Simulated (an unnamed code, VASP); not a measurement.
## Two plane-wave programs on BiSb2Se

```xyz
4
Lattice="3.3344 0.0000 0.0000 -1.6672 2.8877 0.0000 0.0000 0.0000 11.9251" Properties=species:S:1:pos:R:3 pbc="T T T"
Sb    0.0000    0.0000    2.7934
Sb    0.0000    0.0000    9.1318
Bi    0.0000    0.0000    5.9626
Se    0.0000    0.0000    0.0000
```

Alike in both runs: task relaxation of cell and atoms; functional PBE; k mesh 18 × 18 × 4; occupations gaussian, width 0.1 eV; no spin polarisation.

|  | VASP | unnamed code |
| --- | --- | --- |
| version | VASP 6.6.1 | unnamed code |
| potentials or method | VASP PAW PBE potentials, release 64 (Sb, Bi_d, Se), cutoff 600 eV | scalar-relativistic, plane waves, PAW |
| valence electrons in the cell | 31 | 61 |

|  | VASP | unnamed code | unnamed code less VASP |
| --- | --- | --- | --- |
| gap on the k mesh at the Fermi level, each at its own relaxed structure (eV) | none | none | - |
| relaxed volume (Å³/atom) | 28.94 | 28.95 | +0.016 |
| relaxed length of the cell vector where the two differ most in proportion (Å) | 12.032 | 12.035 | +0.0035 |

A gap of «none» marks a metal or a gap that the smearing closes. VASP's potentials hold 31 valence electrons a cell and the unnamed code's 61, so a difference there can come from the potentials and not from the codes.

Neither program's run includes spin-orbit coupling. Noted on VASP's run: too few bands were computed for a metal, which may touch its energy and stress.

Time and hardware:

|  | VASP | unnamed code |
| --- | --- | --- |
| wall time | not given | 5.1 min |
| run on | 1 core | 1 thread |
| processor | AMD EPYC 9R45 (Zen 5) | Intel Xeon at 2.5 GHz (Skylake/Cascade Lake) |
| launch command | `mpirun -np 1 vasp_std > vasp.out` | `dft run input.yaml --threads 1 --pin off --max-ram 2560MiB --backend cpu --events-out ev --progress --plain --runs-dir out` |

Each run was timed once on a host shared with other jobs, which can slow it. The unnamed code's time covers its whole relaxation, of 5 steps. The unnamed code was a development build. These times show the scale of the cost.

Checking the settings:

There is a warning in the output of the VASP run above:

```
Your highest band is occupied at some k-points! Unless you are
performing a calculation for an insulator or semiconductor, without
unoccupied bands, you have included TOO FEW BANDS!! Please increase
the parameter NBANDS in file INCAR to ensure that the highest band
is unoccupied at all k-points. It is always recommended to include
a few unoccupied bands to accelerate the convergence of
molecular-dynamics runs (even for insulators or semiconductors),
since the presence of unoccupied bands improves wavefunction
prediction and helps to suppress 'band-crossings'.
```

With 19 bands the highest one wasn't always empty. A run without an empty band can't tell whether further states should be occupied, and if they should, its results are off.

So the calculation was run again with this line in the INCAR, all else as before:

```
NBANDS = 27
```

The warning no longer appears.

|  | first run | second run |
| --- | --- | --- |
| relaxed volume per atom (Å³) | 28.94 | 28.91 |
| relaxed length of the third cell vector (Å) | 12.032 | 12.038 |

Here the values hardly move, which could only be known by checking.

Both runs used VASP 6.6.1, the later one in a build with local bug fixes.
